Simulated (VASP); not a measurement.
# SrTe7: relaxation of cell and atoms with PBE

SrTe7:

```
Sr Te
1.0
    -3.88552    3.88552    3.88552
     3.88552   -3.88552    3.88552
     3.88552    3.88552   -3.88552
Sr Te
1 7
Direct
  0.00000 0.00000 0.00000
  0.00000 0.50000 0.50000
  0.50000 0.50000 0.00000
  0.50000 0.00000 0.50000
  0.00000 0.00000 0.50000
  0.00000 0.50000 0.00000
  0.50000 0.00000 0.00000
  0.50000 0.50000 0.50000
```

The cell was generated, and may not be a known phase.

```json
{
 "Program": "VASP 6.6.1",
 "Task": "relaxation of cell and atoms",
 "Functional": "PBE",
 "Potentials or basis": "VASP PAW PBE potentials, release 64 (Sr_sv, Te)",
 "Cutoff": "600 eV",
 "k mesh": "8 × 8 × 8",
 "Occupations": "gaussian, width 0.1 eV",
 "Spin": "no spin polarisation",
 "Dipole correction": "no",
 "Further INCAR settings": "ALGO = Normal; EDIFF = 1e-06; IBRION = 2; EDIFFG = -0.01; NSW = 100; ISIF = 3"
}
```

| Quantity | Value |
| --- | --- |
| Relaxed volume | 29.86 Å³/atom |
| Relaxed cell | a = 6.770 Å, b = 6.770 Å, c = 6.770 Å, α = 109.47°, β = 109.47°, γ = 109.47° |
| Space group after relaxing (to 0.1 Å) | Im-3m (No. 229) |
| Energy gained by relaxing | 1.4 meV/atom |
| Ionic steps | 3 |
| Pressure after relaxing | 0.0 GPa |

The path:
```csv
step,energy change (eV),largest force (eV/Å),pressure (GPa),volume (Å³)
1,0.0000,0.0000,0.89,234.64
2,-0.0105,0.0000,-0.26,240.23
3,-0.0116,0.0000,0.00,238.88
```

Final structure:
```yaml
crystal:
  lattice:
    - [-3.90877, 3.90877, 3.90877]
    - [3.90877, -3.90877, 3.90877]
    - [3.90877, 3.90877, -3.90877]
  atoms:
    - { symbol: Sr, position: [0.00000, 0.00000, 0.00000] }
    - { symbol: Te, position: [0.00000, 0.50000, 0.50000] }
    - { symbol: Te, position: [0.50000, 0.50000, 0.00000] }
    - { symbol: Te, position: [0.50000, 0.00000, 0.50000] }
    - { symbol: Te, position: [0.00000, 0.00000, 0.50000] }
    - { symbol: Te, position: [0.00000, 0.50000, 0.00000] }
    - { symbol: Te, position: [0.50000, 0.00000, 0.00000] }
    - { symbol: Te, position: [0.50000, 0.50000, 0.50000] }
```

Levels at points of the mesh, in eV from the Fermi level:
```
           k point  band 24  band 25  band 26  band 27  band 28  band 29
(0.00, 0.00, 0.00)     0.73     0.73     0.73     1.81     1.85     1.85
(0.50, 0.00, 0.00)    -1.20    -1.13    -0.75     0.87     1.00     1.02
(0.50, 0.50, 0.50)    -0.81    -0.81    -0.81    -0.69    -0.69    -0.69
```

Wall time 5.8 min on 1 thread of Intel(R) Xeon(R) 6975P-C (Granite Rapids), on a shared host, peak memory 0.56 GiB.

Caveat: the highest band isn't always empty, so the run may have too few bands; spin-orbit coupling is left out, which moves the levels of the heavy elements.

A closer look at the VASP input:

There is a warning in the output of the VASP run above:

```
Your highest band is occupied at some k-points! Unless you are
performing a calculation for an insulator or semiconductor, without
unoccupied bands, you have included TOO FEW BANDS!! Please increase
the parameter NBANDS in file INCAR to ensure that the highest band
is unoccupied at all k-points. It is always recommended to include
a few unoccupied bands to accelerate the convergence of
molecular-dynamics runs (even for insulators or semiconductors),
since the presence of unoccupied bands improves wavefunction
prediction and helps to suppress 'band-crossings'.
```

With 31 bands the highest one wasn't always empty. A run without an empty band can't tell whether further states should be occupied, and if they should, its results are off.

So the calculation was run again with this line in the INCAR, all else as before:

```
NBANDS = 44
```

The warning no longer appears.

|  | first run | second run |
| --- | --- | --- |
| relaxed volume per atom (Å³) | 29.86 | 29.86 |
| relaxed length of the first cell vector (Å) | 6.770 | 6.770 |

Here the values hardly move, which could only be known by checking.

Both runs used VASP 6.6.1, the later one in a build with local bug fixes. The second took 10 min on one core of an Intel Xeon 6975P-C, on a shared host.

Launch command:

```sh
cat potpaw_PBE.64/Sr_sv/POTCAR potpaw_PBE.64/Te/POTCAR > POTCAR
mpirun -np 1 vasp_std > vasp.out
```
